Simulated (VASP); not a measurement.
# How thick must a slab of Ru(0001) be?, part 3 of 7

How many layers does a slab of Ru(0001) need before surface energy, work function and relaxation settle?

VASP 6.6.1; PBE; plane waves and PAW (Ru).

So far. Step 4 (Surface relaxation, layers 4): The run ended after 7 ionic steps, 0.047 eV below its first step, once the forces on the free atoms met EDIFFG = -0.01. Step 5 (The vacuum level, layers 4): The vacuum level lies 5.01 eV above the Fermi level at the upper face; both faces agree, as the slab has next to no dipole.

## (6) Relaxing the slab, layers 5

System of this step: Ru(0001). The cell holds 5 atoms: 5 Ru. Cell: a = 2.717 Å, b = 2.717 Å, c = 23.549 Å, α = 90.0°, β = 90.0°, γ = 60.0°. It derives from Ru. 5 layers of hcp Ru, cut at this functional's lattice. Vacuum lies along c.

Input file INCAR:

```
SYSTEM = Ru
PREC = Normal
ENCUT = 320
EDIFF = 1E-06
NELM = 120
ISMEAR = 1
SIGMA = 0.15
LREAL = .FALSE.
ALGO = Fast
GGA = PE
NBANDS = 26
LASPH = .TRUE.
LORBIT = 11
LWAVE = .FALSE.
LCHARG = .FALSE.
KPAR = 4
IBRION = 2
NSW = 50
ISIF = 2
EDIFFG = -0.01
POTIM = 0.4
MAXMIX = 40
```

Input file POSCAR:

```
Ru
1.0
    2.7165857857      0.0000000000      0.0000000000
    1.3582928928      2.3526323020      0.0000000000
    0.0000000000      0.0000000000     23.5490175884
Ru
5
Direct
    0.0000000000      0.0000000000      0.3184846200
    0.6666666700      0.6666666700      0.4092423100
    0.0000000000      0.0000000000      0.5000000000
    0.6666666700      0.6666666700      0.5907576900
    0.0000000000      0.0000000000      0.6815153800
```

Input file KPOINTS:

```
Automatic mesh
0
Gamma
15 15 1
0 0 0
```

PAW data sets: Ru (PBE family, release 64).

Run with:

```
$ mpirun -np 4 vasp_std
```

The log of the run:

```text
[banner, memory and clock lines left out]
running    4 mpi-ranks, on    1 nodes
[...]
LDA part: xc-table for (Slater+PW92), standard interpolation
 POSCAR, INCAR and KPOINTS ok, starting setup
[...]
entering main loop
       N       E                     dE             d eps       ncg     rms          rms(c)
DAV:   1     0.181137288822E+03    0.18114E+03   -0.13943E+04  1404   0.908E+02
DAV:   2    -0.344888621875E+02   -0.21563E+03   -0.20603E+03  1694   0.232E+02
DAV:   3    -0.468398227119E+02   -0.12351E+02   -0.11596E+02  1952   0.507E+01
DAV:   4    -0.474796266686E+02   -0.63980E+00   -0.62385E+00  1770   0.104E+01
[...]
RMM:  24    -0.441129996770E+02   -0.12561E-04   -0.27116E-06   986   0.487E-03    0.254E-03
RMM:  25    -0.441130016502E+02   -0.19732E-05   -0.26899E-07   779   0.243E-03    0.189E-03
RMM:  26    -0.441130025227E+02   -0.87250E-06   -0.12319E-07   621   0.189E-03
   1 F= -.44113003E+02 E0= -.44114565E+02  d E =-.441130E+02
[... from here on, the cycles between the ionic steps are left out ...]
   2 F= -.44162740E+02 E0= -.44162571E+02  d E =-.497372E-01
   3 F= -.44165750E+02 E0= -.44164820E+02  d E =-.527472E-01
   4 F= -.44166912E+02 E0= -.44165892E+02  d E =-.116225E-02
   5 F= -.44168652E+02 E0= -.44167427E+02  d E =-.290237E-02
   6 F= -.44169053E+02 E0= -.44167407E+02  d E =-.330341E-02
   7 F= -.44169389E+02 E0= -.44167919E+02  d E =-.363934E-02
   8 F= -.44169389E+02 E0= -.44167909E+02  d E =-.363968E-02
   9 F= -.44169390E+02 E0= -.44168004E+02  d E =-.750828E-06
  10 F= -.44169400E+02 E0= -.44167967E+02  d E =-.104530E-04
[...]
reached required accuracy - stopping structural energy minimisation
```

Run time: 2 min. Hardware: 4 MPI ranks of AMD EPYC 7R43, shared host; peak memory 0.52 GiB; 7.1 min of CPU time.

Parts of OUTCAR (step 6):

```text
  Total       -3.5260088     -3.5260088     -0.2019017      0.0000000     -0.0000000      0.0000000
  in kB      -37.5356289    -37.5356289     -2.1493159      0.0000000     -0.0000000      0.0000000
  external PRESSURE =     -25.7401912 kB  Pullay stress =       0.0000000 kB

 POSITION                                       TOTAL-FORCE (eV/Angst)
 -----------------------------------------------------------------------------------
      0.00000      0.00000      7.55744        -0.000000      0.000000     -0.004073
      2.71659      1.56842      9.61741         0.000000     -0.000000      0.002839
      0.00000      0.00000     11.77451         0.000000     -0.000000      0.000000
      2.71659      1.56842     13.93161         0.000000     -0.000000     -0.002839
      0.00000      0.00000     15.99158        -0.000000      0.000000      0.004073
 -----------------------------------------------------------------------------------
    total drift:                               -0.000001     -0.000001      0.000000

  FREE ENERGIE OF THE ION-ELECTRON SYSTEM (eV)
  ---------------------------------------------------
  free  energy   TOTEN  =       -44.1693998928 eV

  energy  without entropy=      -44.1651026413  energy(sigma->0) =      -44.16796748

[... 1 part as in an earlier step ...]

[... 3 further parts left out ...]
[key lines of the parts left out:]
E-fermi :   3.0360
```

Step by step:

| step | energy less that of the first step (eV) | largest force (eV/Å) |
| --- | --- | --- |
| 1 | 0.0000 | 0.7446 |
| 2 | -0.0497 | 0.2433 |
| 3 | -0.0527 | 0.0939 |
| 4 | -0.0539 | 0.0751 |
| 5 | -0.0556 | 0.0443 |
| 6 | -0.0560 | 0.0427 |
| 7 | -0.0564 | 0.0144 |
| 8 | -0.0564 | 0.0137 |
| 9 | -0.0564 | 0.0140 |
| 10 | -0.0564 | 0.0041 |

The atoms that moved most (Å):

| atom | dx | dy | dz | length |
| --- | --- | --- | --- | --- |
| Ru5 | 0.000 | 0.000 | -0.057 | 0.057 |
| Ru1 | 0.000 | 0.000 | 0.057 | 0.057 |
| Ru4 | 0.000 | 0.000 | 0.020 | 0.020 |
| Ru2 | 0.000 | 0.000 | -0.020 | 0.020 |

The relaxed structure:

```
Ru
1.0
     2.71659    0.00000    0.00000
     1.35829    2.35263    0.00000
     0.00000    0.00000   23.54902
Ru
5
Direct
  0.00000 0.00000 0.32092
  0.66667 0.66667 0.40840
  0.00000 0.00000 0.50000
  0.66667 0.66667 0.59160
  0.00000 0.00000 0.67908
```

The run ended after 10 ionic steps, 0.056 eV below its first step, once the forces on the free atoms met EDIFFG = -0.01.

(Continued.)

[Lines on the potential files, build, host, timing and source positions are cut from VASP's logs without a mark.]

[Logs are printed without paths, hosts, clocks, repeated set-up lines and the standing remarks that a program may print on its own settings, such as how far it seeks lower states.]

[Hosts, paths, dates, database ids (printed as entryN), source tags and the programs' standing remarks are cut or masked in the printed files.]

[Runs that stopped without an error message from VASP are left out.]

[In band tables of VASP the shares of atoms and orbitals are scaled to a sum of 1 inside the atoms' spheres.]
